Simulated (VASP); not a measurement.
# BiP in VASP: further runs

Runs on BiP. Level: PBE. Tasks: single point, relaxation of cell and atoms.

All numbers are computed with VASP 6.6.1; they aren't measurements. Logs are shortened: lines on timing, memory, paths and dates and some standing lists are left out, and cuts for length are marked.

## (1) The cell of the first run

The cell holds a slab with vacuum, 2 atoms: a = 3.882 Å, b = 3.882 Å, c = 26.508 Å, α = 90.00°, β = 90.00°, γ = 60.00°.

## (2) Single point, PBE

INCAR

```
PREC = Accurate
ENCUT = 520
EDIFF = 1E-7
ISMEAR = -1
SIGMA = 0.05
LREAL = F
LASPH = T
NELM = 60
ALGO = Normal
ISIF = 2
LWAVE = F
LCHARG = F
LDIPOL = T
IDIPOL = 3
DIPOL = 0.5 0.5 0.325
GGA = PE
NBANDS = 17
```

KPOINTS

```
regular mesh
0
Gamma
  8 8 1
```

POSCAR

```
BiP
1.0
    3.8822823017     -0.0000000027      0.0000000000
    1.9411411532      3.3621550966      0.0000000000
    0.0000000000      0.0000000000     26.5075788741
Bi P
1 1
Direct
    0.6666666667      0.6666666667      0.3525086418
    0.0000000000      0.0000000000      0.2968766262
```

Potentials or basis: VASP PAW PBE potentials, release 64 (Bi_d, P).

Launch:

```bash
$ cat potpaw_PBE.64/Bi_d/POTCAR potpaw_PBE.64/P/POTCAR > POTCAR
$ mpirun -np 1 vasp_std > vasp.out
```

OUTCAR:

```text
PREC = Accurate
   ENCUT = 520
   EDIFF = 1E-7
   ISMEAR = -1
   LREAL = F
   LASPH = T
   NELM = 60
   ISIF = 2
   GGA = PE

 ion  position               nearest neighbor table
   1  0.667  0.667  0.353-   2 2.68   2 2.68   2 2.68
   2  0.000  0.000  0.297-   1 2.68   1 2.68   1 2.68

  LATTYP: Found a hexagonal cell.
 ALAT       =     3.8822823017
 C/A-ratio  =     6.8278339425

  Lattice vectors:

 A1 = (  -1.9411411532,  -3.3621550966,   0.0000000000)
 A2 = (   3.8822823017,  -0.0000000027,   0.0000000000)
 A3 = (   0.0000000000,   0.0000000000,  26.5075788741)

Analysis of symmetry for initial positions (statically):
=====================================================================
 Subroutine PRICEL returns:
 Original cell was already a primitive cell.

 Routine SETGRP: Setting up the symmetry group for a
 hexagonal supercell.

 Subroutine GETGRP returns: Found  6 space group operations
 (whereof  6 operations were pure point group operations)
 out of a pool of 24 trial point group operations.

The static configuration has the point symmetry C_3v.

Analysis of symmetry for dynamics (positions and initial velocities):
=====================================================================
 Subroutine PRICEL returns:
 Original cell was already a primitive cell.

 Routine SETGRP: Setting up the symmetry group for a
 hexagonal supercell.

 Subroutine GETGRP returns: Found  6 space group operations
 (whereof  6 operations were pure point group operations)
 out of a pool of 24 trial point group operations.

The dynamic configuration has the point symmetry C_3v.

 Subroutine INISYM returns: Found  6 space group operations
 (whereof  6 operations are pure point group operations),
 and found     1 'primitive' translations

----------------------------------------------------------------------------------------

                                     Primitive cell

  volume of cell :     345.9991

  direct lattice vectors                    reciprocal lattice vectors
     3.882282302 -0.000000003  0.000000000     0.257580444 -0.148714139  0.000000000
     1.941141153  3.362155097  0.000000000     0.000000000  0.297428278  0.000000000
     0.000000000  0.000000000 26.507578874     0.000000000  0.000000000  0.037725060

  length of vectors
     3.882282302  3.882282302 26.507578874     0.297428278  0.297428278  0.037725060

  position of ions in fractional coordinates (direct lattice)
     0.666666667  0.666666667  0.352508642
     0.000000000  0.000000000  0.296876626

  ion indices of the primitive-cell ions
   primitive index   ion index
                 1           1
                 2           2

----------------------------------------------------------------------------------------

 KPOINTS: regular mesh

Automatic generation of k-mesh.
 Grid dimensions read from file:
 generate k-points for:    8    8    1

 Generating k-lattice:

  Cartesian coordinates                     Fractional coordinates (reciprocal lattice)
     0.032197556 -0.018589267  0.000000000     0.125000000  0.000000000  0.000000000
     0.000000000  0.037178535  0.000000000     0.000000000  0.125000000  0.000000000
     0.000000000  0.000000000  0.037725060     0.000000000  0.000000000  1.000000000

  Length of vectors
     0.037178535  0.037178535  0.037725060

  Shift w.r.t. Gamma in fractional coordinates (k-lattice)
     0.000000000  0.000000000  0.000000000

 Subroutine IBZKPT returns following result:
 ===========================================

 Found     10 irreducible k-points:

 Following reciprocal coordinates:
            Coordinates               Weight
  0.000000  0.000000  0.000000      1.000000
  0.125000  0.000000  0.000000      6.000000
  0.250000  0.000000  0.000000      6.000000
  0.375000  0.000000  0.000000      6.000000
  0.500000  0.000000  0.000000      3.000000
  0.250000  0.125000  0.000000      6.000000
  0.375000  0.125000  0.000000     12.000000
  0.500000  0.125000  0.000000     12.000000
  0.500000  0.250000  0.000000      6.000000
 -0.375000  0.250000  0.000000      6.000000
   k-points           NKPTS =     10   k-points in BZ     NKDIM =     10   number of bands    NBANDS=     17
   number of dos      NEDOS =    301   number of ions     NIONS =      2
   total plane-waves  NPLWV = 180000
   dimension x,y,z NGX =    30 NGY =   30 NGZ =  200
   dimension x,y,z NGXF=    60 NGYF=   60 NGZF=  400
   ions per type =               1   1
   NGX,Y,Z   is equivalent  to a cutoff of  12.85, 12.85, 12.54 a.u.
   NGXF,Y,Z  is equivalent  to a cutoff of  25.69, 25.69, 25.09 a.u.
 SYSTEM =  unknown system
   PREC   = accura    normal or accurate (medium, high low for compatibility)
   ISTART =      0    job   : 0-new  1-cont  2-samecut
   ICHARG =      2    charge: 1-file 2-atom 10-const
   ISPIN  =      1    spin polarized calculation?
   LNONCOLLINEAR =      F non collinear calculations
   LSORBIT =      F    spin-orbit coupling
   LASPH  =      T    aspherical Exc in radial PAW
   ENCUT  =  520.0 eV  38.22 Ry    6.18 a.u.   7.22  7.22 49.29*2*pi/ulx,y,z
   NELM   =     60;   NELMIN=  2; NELMDL= -5     # of ELM steps
   EDIFF  = 0.1E-06   stopping-criterion for ELM
   LREAL  =      F    real-space projection
   EDIFFG = 0.1E-05   stopping-criterion for IOM
   NSW    =      0    number of steps for IOM
   IBRION =     -1    ionic relax: 0-MD 1-quasi-New 2-CG
   NFREE  =      0    steps in history (QN), initial steepest desc. (CG)
   ISIF   =      2    stress and relaxation
   ISYM   =      2    0-nonsym 1-usesym 2-fastsym
   POTIM  = 0.5000    time-step for ionic-motion
   TEBEG  =    0.0;   TEEND  =   0.0 temperature during run
   PSTRESS=    0.0 pullay stress
   NELECT =      20.0000    total number of electrons
   NUPDOWN=      -1.0000    fix difference up-down
   EMIN   =  10.00;   EMAX   =-10.00  energy-range for DOS
   EFERMI =   0.00;   METHOD = LEGACY
   ISMEAR =    -1;   SIGMA  =   0.05  broadening in eV -4-tet -1-fermi 0-gaus
   EFERMI_NEDOS =   21; number of points for ismear=-14 and -15
   IALGO  =     38    algorithm
   IMIX   =      4    mixing-type and parameters
     AMIX     =   0.40;   BMIX     =  1.00
     AMIX_MAG =   1.60;   BMIX_MAG =  1.00
  volume/ion in A,a.u.               =     173.00      1167.46
  Fermi-wavevector in a.u.,A,eV,Ry     =   0.632985  1.196168  5.451441  0.400670
  Thomas-Fermi vector in A             =   1.696487
   LORBIT       =      0    0 simple, 1 ext, 2 COOP (PROOUT), +10 PAW based schemes
   GGA     = PE    functional components
   LHFCALC =     F    Hartree Fock is set to
   AEXX    =    0.0000 exact exchange contribution
   IVDW    =     0    specifies the selected vdW correction
   LEPSILON=     F    determine dielectric tensor
   LRPA    =     F    only Hartree local field effects (RPA)
 non-spin polarized calculation
  energy-cutoff  :      520.00
  volume of cell :      346.00
 maximum number of plane-waves:      9341
 NGX is ok and might be reduce to    30
   NGX = 15   NGY = 15   NGZ = 99

 dipolmoment           0.000000      0.000000      0.000013 electrons x Angstroem

 number of electron      20.0000008 magnetization

 dipolmoment           0.000000      0.000000     -0.104592 electrons x Angstroem

 Free energy of the ion-electron system (eV)
  ---------------------------------------------------
  ext. energy  EPLUGINS =         0.00000000
  ---------------------------------------------------
  free energy    TOTEN  =        -8.79488890 eV

  energy without entropy =       -8.79488885  energy(sigma->0) =       -8.79488888

 E-fermi :  -2.7782     XC(G=0):  -2.0188

 val. band max:       -3.5147446770   @ k =   0.0000   0.0000   0.0000
 cond. band min:      -2.0690257471   @ k =   0.0000   0.0000   0.0000
 fundamental gap:      1.4457189299
 Fermi energy:        -2.7782053136

 k-point     1 :       0.0000    0.0000    0.0000
  band No.  band energies     occupation
      1     -25.6968      2.00000
      2     -25.6968      2.00000
      3     -25.6208      2.00000
      4     -25.6171      2.00000
      5     -25.6171      2.00000
      6     -16.0806      2.00000
[... 9 lines left out ...]
     16       2.0271      0.00000
     17       2.2402      0.00000

 k-point     2 :       0.1250    0.0000    0.0000
  band No.  band energies     occupation
      1     -25.6988      2.00000
      2     -25.6889      2.00000
      3     -25.6218      2.00000
      4     -25.6178      2.00000
      5     -25.6153      2.00000
      6     -15.8978      2.00000
[... 9 lines left out ...]
     16       2.2173      0.00000
     17       2.4553      0.00000

 k-point     3 :       0.2500    0.0000    0.0000
  band No.  band energies     occupation
      1     -25.7049      2.00000
      2     -25.6703      2.00000
      3     -25.6317      2.00000
      4     -25.6190      2.00000
      5     -25.6027      2.00000
      6     -15.3671      2.00000
[... 9 lines left out ...]
     16       2.7155      0.00000
     17       3.0181      0.00000

 k-point     4 :       0.3750    0.0000    0.0000
  band No.  band energies     occupation
      1     -25.7122      2.00000
      2     -25.6532      2.00000
      3     -25.6412      2.00000
      4     -25.6187      2.00000
      5     -25.5892      2.00000
      6     -14.5806      2.00000
[... 9 lines left out ...]
     16       3.2340      0.00000
     17       3.8255      0.00000

 k-point     5 :       0.5000    0.0000    0.0000
  band No.  band energies     occupation
      1     -25.7154      2.00000
      2     -25.6472      2.00000
      3     -25.6451      2.00000
      4     -25.6175      2.00000
      5     -25.5836      2.00000
      6     -14.0272      2.00000
[... 9 lines left out ...]
     16       3.9664      0.00000
     17       4.5059      0.00000

 k-point     6 :       0.2500    0.1250    0.0000
  band No.  band energies     occupation
      1     -25.7008      2.00000
      2     -25.6779      2.00000
      3     -25.6281      2.00000
      4     -25.6195      2.00000
      5     -25.6063      2.00000
      6     -15.5401      2.00000
[... 9 lines left out ...]
     16       2.5616      0.00000
     17       2.8392      0.00000

 k-point     7 :       0.3750    0.1250    0.0000
  band No.  band energies     occupation
      1     -25.7043      2.00000
      2     -25.6633      2.00000
      3     -25.6364      2.00000
      4     -25.6213      2.00000
      5     -25.5934      2.00000
      6     -14.8678      2.00000
[... 9 lines left out ...]
     16       3.1536      0.00000
     17       3.4812      0.00000

 k-point     8 :       0.5000    0.1250    0.0000
  band No.  band energies     occupation
      1     -25.7079      2.00000
      2     -25.6533      2.00000
      3     -25.6419      2.00000
      4     -25.6207      2.00000
      5     -25.5851      2.00000
      6     -14.0805      2.00000
[... 9 lines left out ...]
     16       4.0149      0.00000
     17       4.5471      0.00000

 k-point     9 :       0.5000    0.2500    0.0000
  band No.  band energies     occupation
      1     -25.6979      2.00000
      2     -25.6617      2.00000
      3     -25.6378      2.00000
      4     -25.6253      2.00000
      5     -25.5864      2.00000
      6     -14.1292      2.00000
[... 9 lines left out ...]
     16       3.8673      0.00000
     17       4.0188      0.00000

 k-point    10 :      -0.3750    0.2500    0.0000
  band No.  band energies     occupation
      1     -25.6945      2.00000
      2     -25.6616      2.00000
      3     -25.6371      2.00000
      4     -25.6272      2.00000
      5     -25.5847      2.00000
      6     -13.5808      2.00000
[... 9 lines left out ...]
     16       4.3240      0.00000
     17       4.6757      0.00000

------------------------ aborting loop because EDIFF is reached ----------------------------------------

 vacuum level on the upper side and lower side of the slab       (xc-potential included)        -0.720         0.702

  FORCE on cell =-STRESS in cart. coord.  units (eV):
  Direction    XX          YY          ZZ          XY          YZ          ZX
  --------------------------------------------------------------------------------------
  -------------------------------------------------------------------------------------
  Total       -0.0553735     -0.0553735     -0.0264189     -0.0000000      0.0000000      0.0000000
  in kB       -0.2564114     -0.2564114     -0.1223351     -0.0000000      0.0000000      0.0000000
  external PRESSURE =      -0.2117193 kB  Pullay stress =       0.0000000 kB

 VOLUME and BASIS-vectors are now :
 -----------------------------------------------------------------------------
  energy-cutoff  :      520.00
  volume of cell :      346.00
      direct lattice vectors                 reciprocal lattice vectors
     3.882282302 -0.000000003  0.000000000     0.257580444 -0.148714139  0.000000000
     1.941141153  3.362155097  0.000000000     0.000000000  0.297428278  0.000000000
     0.000000000  0.000000000 26.507578874     0.000000000  0.000000000  0.037725060

 POSITION                                       TOTAL-FORCE (eV/Angst)
 -----------------------------------------------------------------------------------
      3.88228      2.24144      9.34415        -0.000000     -0.000000     -0.007123
      0.00000      0.00000      7.86948         0.000000      0.000000      0.007123
 -----------------------------------------------------------------------------------
    total drift:                               -0.000000     -0.000000     -0.000087

  FREE ENERGIE OF THE ION-ELECTRON SYSTEM (eV)
  ---------------------------------------------------
  free  energy   TOTEN  =        -8.7948888969 eV

  energy  without entropy=       -8.7948888544  energy(sigma->0) =       -8.79488888

 vacuum level on the upper side and lower side of the slab         0.942         2.404
```

Wall time 76 s (1 thread of Intel Xeon 6975P-C (Granite Rapids), shared host); peak memory 0.44 GiB.

Results:

- Free energy: -8.7949 eV
- Largest force: 0.007 eV/Å
- Band gap on the k mesh: 1.45 eV, direct

Forces on the atoms (eV/Å):
```
Bi   0.000  0.000 -0.007
P    0.000  0.000  0.007
```

Caveat: spin-orbit coupling is left out, which moves the levels of the heavy elements.

(Continued in part 2 of 2.)
